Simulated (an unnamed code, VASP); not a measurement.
**TeMoS in two plane-wave programs**

One calculation is typed for both programs; each brings its own data sets. How far apart do they land? The cell is taken from a series of runs on this material, whose earlier steps may have relaxed, scaled, displaced or heated it; both programs get it as it stands.

Calculated with the unnamed code; plane waves, with VASP 6.6.1 beside it; PBEsol.

## (1) The structure

The cell holds 3 atoms: 1 Mo, 1 S and 1 Te. Its edges and angles: a = 3.314 Å, b = 3.265 Å, c = 30.400 Å, α = 90.0°, β = 90.0°, γ = 120.5°. Vacuum lies along c.

## (2) the unnamed code: zone-centre phonons, PBEsol

The unnamed code runs on its PAW soft_1 files.

Second derivatives magnify differences that forces hide, and they need a tight electronic threshold.

Input file input.yaml:

```yaml
crystal:
  lattice:
    - [3.3143230745, 0.0, 0.0]
    - [-1.6571615372, 2.8128822193, 0.0]
    - [0.0, 0.0, 30.4]
  atoms:
    - { symbol: Mo, position: [0.3323149259, 0.6646298517, 0.3325835578] }
    - { symbol: S, position: [0.6672576233, 0.3345152466, 0.3812691874] }
    - { symbol: Te, position: [0.6670941175, 0.3341882349, 0.2696998865] }
  periodic: [true, true, false]
kpoints:
  mp_grid: { grid: [9, 9, 1] }
hamiltonian:
  xc: pbesol
  pseudopotentials: { kind: paw, paw: { folder: soft_1 }, xc_functional: pbe }
scf:
  occupations: { method: fixed }
output:
  eigenvalues: true
phonons:
  method: dfpt
```

On the command line:

```sh
$ dft run input.yaml --threads 4 --pin off --max-ram 16384MiB --backend cpu --events-out ev --progress --plain --runs-dir out
```

Numbers of over 12 decimals in the logs are rounded to 6 here.

What it wrote:

```text
zone centre: on kpoints.mp_grid the ground state, and the responses unless they are solved on pairs of k-points, stand on 25 of the mesh's 81 k-points, reduced under 2 symmetry operations, with k and −k counted as one. Each operation leaves every solved displacement unchanged or reverses it
Engine: dft, x86_64-unknown-linux-gnu
Pseudopotentials: kind: paw
Pseudopotential: Mo, paw, valence charge 14, recommended cutoff 420 eV (normal), soft_1/Mo.paw
Pseudopotential: S, paw, valence charge 6, recommended cutoff 420 eV (normal), soft_1/S.paw
Pseudopotential: Te, paw, valence charge 16, recommended cutoff 420 eV (normal), soft_1/Te.paw
Functional definition: PBEsol
  exchange = pbesol_x
  correlation = pbesol_c
Crystal: 3 atoms, lattice volume = 283.413 Å³
Basis set: ecut = 420 eV, 5653 PW (Γ), exchange–correlation on 48×48×432 points (8 copies of the dense FFT grid, shifted against one another)
Bands: 22, of which v1, the nominal top of the filled ones, is band 18 counted from 1 (17 counted from 0)
Symmetry: 2 space group operations
k-points: 25 of 81 (time reversal used)
Non-local potential: Mo, projectors of the file, l = 0: 3, l = 1: 2, l = 2: 2, l = 3: 1
Non-local potential: S, projectors of the file, l = 0: 2, l = 1: 2, l = 2: 1
Non-local potential: Te, projectors of the file, l = 0: 2, l = 1: 2, l = 2: 2, l = 3: 1
PAW form: soft (Blöchl's): semilocal exchange-correlation on the pseudo side does not see the compensation charge
PAW frozen core: Mo, regenerated for the run's functional, and the local potential with it (the file was generated under x = pbe(κ = 0.804, μ = 0.219515), c = pbe(β = 0.066725))
PAW frozen core: S, regenerated for the run's functional, and the local potential with it (the file was generated under x = pbe(κ = 0.804, μ = 0.219515), c = pbe(β = 0.066725))
PAW frozen core: Te, regenerated for the run's functional, and the local potential with it (the file was generated under x = pbe(κ = 0.804, μ = 0.219515), c = pbe(β = 0.066725))
PAW one-centre angular grid: Mo, 590 points (default); XC on 64 Gauss nodes
PAW one-centre angular grid: S, 110 points (default); XC on 64 Gauss nodes
PAW one-centre angular grid: Te, 590 points (default); XC on 64 Gauss nodes
Initial density: superposition of atomic densities (neutral atoms: chi_scale 0, normalization atom)
Initial wavefunctions: pseudopotential atomic-orbital guess
Functional: x = pbesol(κ = 0.804, μ = 0.123457), c = pbesol(β = 0.046)
SCF iter   1: F=—  HF=-12686.770761 eV  |F-HF|=—  |Δ(HF+E_count)|=         —  Δρ=3.11e-2  dr2=5.04e0  ethr=3.10e-3  ⟨swp⟩=7.4  Hψ=3295  notcnv=0  defer=43
preconditioner: auto → Resta (q_TF=auto, 1.934 Å⁻¹)  ε∞=2.3  [insulator: Δε(μ)=1.692 eV  Ē_g=8.194 eV  n_scr=18 (ndim 8)  ℏωp=9.4 eV  f_vac=0.750  ε∞_Penn≈2.3  vacuum switching on, ρ_ref=4.9e-3 e/Å³]
SCF iter   2: F=—  HF=-12686.279850 eV  |F-HF|=—  |Δ(HF+E_count)|=   4.91e-1  Δρ=2.02e-2  dr2=6.41e0  ethr=3.10e-3  ⟨swp⟩=5.0  Hψ=1743  notcnv=0  defer=48
SCF iter   3: F=—  HF=-12685.705586 eV  |F-HF|=—  |Δ(HF+E_count)|=   5.74e-1  Δρ=9.11e-3  dr2=6.93e-1  ethr=3.10e-3  ⟨swp⟩=4.8  Hψ=1326  notcnv=0  defer=48
SCF iter   4: F=—  HF=-12685.654664 eV  |F-HF|=—  |Δ(HF+E_count)|=   5.09e-2  Δρ=6.74e-3  dr2=3.61e-1  ethr=1.92e-3  ⟨swp⟩=3.6  Hψ=954  notcnv=0  defer=48
SCF iter   5: F=—  HF=-12685.616893 eV  |F-HF|=—  |Δ(HF+E_count)|=   3.78e-2  Δρ=2.31e-3  dr2=9.52e-3  ethr=1.00e-3  ⟨swp⟩=3.0  Hψ=736  notcnv=0  defer=49
SCF iter   6: F=—  HF=-12685.619705 eV  |F-HF|=—  |Δ(HF+E_count)|=   2.81e-3  Δρ=1.01e-3  dr2=3.15e-3  ethr=2.64e-5  ⟨swp⟩=3.6  Hψ=1428  notcnv=0  defer=50
SCF iter   7: F=—  HF=-12685.619430 eV  |F-HF|=—  |Δ(HF+E_count)|=   2.76e-4  Δρ=4.53e-4  dr2=8.78e-4  ethr=8.74e-6  ⟨swp⟩=3.6  Hψ=1178  notcnv=0  defer=50
SCF iter   8: F=—  HF=-12685.619271 eV  |F-HF|=—  |Δ(HF+E_count)|=   1.59e-4  Δρ=1.55e-4  dr2=9.98e-5  ethr=2.44e-6  ⟨swp⟩=3.0  Hψ=1018  notcnv=0  defer=50
SCF iter   9: F=—  HF=-12685.619263 eV  |F-HF|=—  |Δ(HF+E_count)|=   8.00e-6  Δρ=3.64e-5  dr2=6.84e-6  ethr=2.77e-7  ⟨swp⟩=3.2  Hψ=1062  notcnv=0  defer=49
SCF iter  10: F=—  HF=-12685.619261 eV  |F-HF|=—  |Δ(HF+E_count)|=   1.23e-6  Δρ=6.48e-6  dr2=2.51e-7  ethr=1.90e-8  ⟨swp⟩=3.4  Hψ=1137  notcnv=0  defer=47
SCF iter  11: F=—  HF=-12685.619253 eV  |F-HF|=—  |Δ(HF+E_count)|=   8.64e-6  Δρ=1.37e-6  dr2=3.00e-8  ethr=6.99e-10  ⟨swp⟩=3.8  Hψ=1197  notcnv=0  defer=48
SCF iter  12: F=—  HF=-12685.619253 eV  |F-HF|=—  |Δ(HF+E_count)|=  2.76e-10  Δρ=9.27e-7  dr2=7.43e-9  ethr=8.33e-11  ⟨swp⟩=3.4  Hψ=1025  notcnv=0  defer=47
SCF iter  13: F=—  HF=-12685.619253 eV  |F-HF|=—  |Δ(HF+E_count)|=  5.13e-10  Δρ=2.75e-7  dr2=2.85e-10  ethr=2.06e-11  ⟨swp⟩=2.8  Hψ=806  notcnv=0  defer=47
SCF iter  14: F=—  HF=-12685.619253 eV  |F-HF|=—  |Δ(HF+E_count)|=  7.64e-11  Δρ=1.09e-7  dr2=2.00e-10  ethr=1.00e-12  ⟨swp⟩=21.3  Hψ=6200  notcnv=0
SCF iter  15: F=-12685.619253 eV  HF=-12685.619253 eV  |F-HF|=7.28e-11  |Δ(HF+E_count)|=  9.09e-12  Δρ=5.26e-8  dr2=1.72e-11  ethr=1.00e-12  ⟨swp⟩=9.0  Hψ=3416  notcnv=0
SCF 1 converged in 15 iterations: F = -12685.619253 eV  dr2 = 1.72e-11
  greatest PAW one-centre occupation: 0.999 electrons in one spin orbital (limit 2), on the Mo atom at site 0 (counted from 0), in its partial waves of l = 0
DFPT response loops at Γ: preconditioner auto → none (the input reference at scf.mixing.eps_inf says where Resta's filter doesn't serve); β = 0.50; Broyden in place of MSR1
SCF converged after 15 iterations
Free energy (F): -12685.619253 eV
Harris-Foulkes:  -12685.619253 eV  (|F-HF|=7.28e-11)
Internal energy: -12685.619253 eV  (E = F + TS)
E sigma→0 (E₀):  -12685.619253 eV
Fermi energy:    -5.268252 eV
--- Per-component energies (eV) ---
  E_band       = -974.391806
  E_kinetic    = 703.133696
  E_local      = -78238.865715  (includes V_loc(G=0)·N_el)
  E_nonlocal   = 254.429244
  E_hartree    = 38640.082302
  E_xc         = -385.706605
  E_vxc        = -404.970232  (∫ρ·V_xc dr)
  E_paw        = -8341.158126  (= ΣΔE_a)
  E_vpaw       = -568.283800  (= ΣTr[D̂ρ^β])
  E_aug_tail   = 0.000131  (compensation charges beyond the density's cutoff)
  E_ewald      = 34681.819759
  E_core_change = 0.646061  (= ΣΔE_core)
  E_smearing   = -0.000000  (= −TS)
  E_closure    = 0.000000  (closes the sum)
  Σ components = -12685.619253   (vs F -12685.619253, Δ=0.00e0)
--- Band table (eV; the first three rows and the last of 25) ---
  k-point 0: bands = [... 14 lower, -7.7725, -6.1511, -5.9927, -5.2683, -2.5156 (-2.5156°), -2.4012 (-2.4012°), -1.3376, -1.3350]
  k-point 1: bands = [... 14 lower, -7.6624, -6.3059, -6.2912, -5.2819, -2.6663, -2.4561 (-2.4561°), -2.2184, -1.5747]
  k-point 2: bands = [... 14 lower, -7.8691, -6.9163, -6.3716, -5.6955, -3.5996, -2.8333, -2.5292, -1.5367]
  k-point 24: bands = [... 14 lower, -8.4974, -7.8803, -6.8682, -5.7392, -3.9316, -3.1943, -2.4788, -1.3909]
  ° read free of the cell's end (the report's vacuum.weakly_bound_levels)
--- Phonons (Γ-DFPT): 9 representative perturbations + reference, on 25 of 81 k-points (Σ response iterations 37) ---
  k mesh reduced under 2 symmetry operations, with k and −k counted as one. Each operation leaves every solved displacement unchanged or reverses it
  ASR residual: 1.378e-4 → 0.000e0 eV/Å²; symmetrization residual: 3.896e-5 eV/Å²
  ASR residual per site (eV/Å²): 1.38e-4 1.73e-5 3.25e-5
  Γ frequencies (cm⁻¹): 0.00 0.00 0.00 161.73 162.45 231.67 338.66 342.65 421.83
  non-analytic LO–TO correction: not included (Born effective charges unavailable; polar crystals: no LO–TO splitting at Γ)
```

It took 25 s on 4 threads of Intel Xeon 6975P-C (Granite Rapids), shared host; peak memory 1.1 GiB.

Reading the cycles: dr2 is the Hartree energy of the density residual (eV), the measure of convergence; HF is the Harris–Foulkes estimate of the energy, which meets the free energy F at convergence.

(Continued in part 2 of 2.)

[Lines on the potential files, build, host, timing and source positions are cut from VASP's logs without a mark.]

[Logs are printed without paths, hosts, clocks, repeated set-up lines and the standing remarks that a program may print on its own settings, such as how far it seeks lower states.]

[Hosts, paths, dates, database ids (printed as entryN), source tags and the programs' standing remarks are cut or masked in the printed files.]

[VASP runs that did not converge can be left out without a line of their own.]
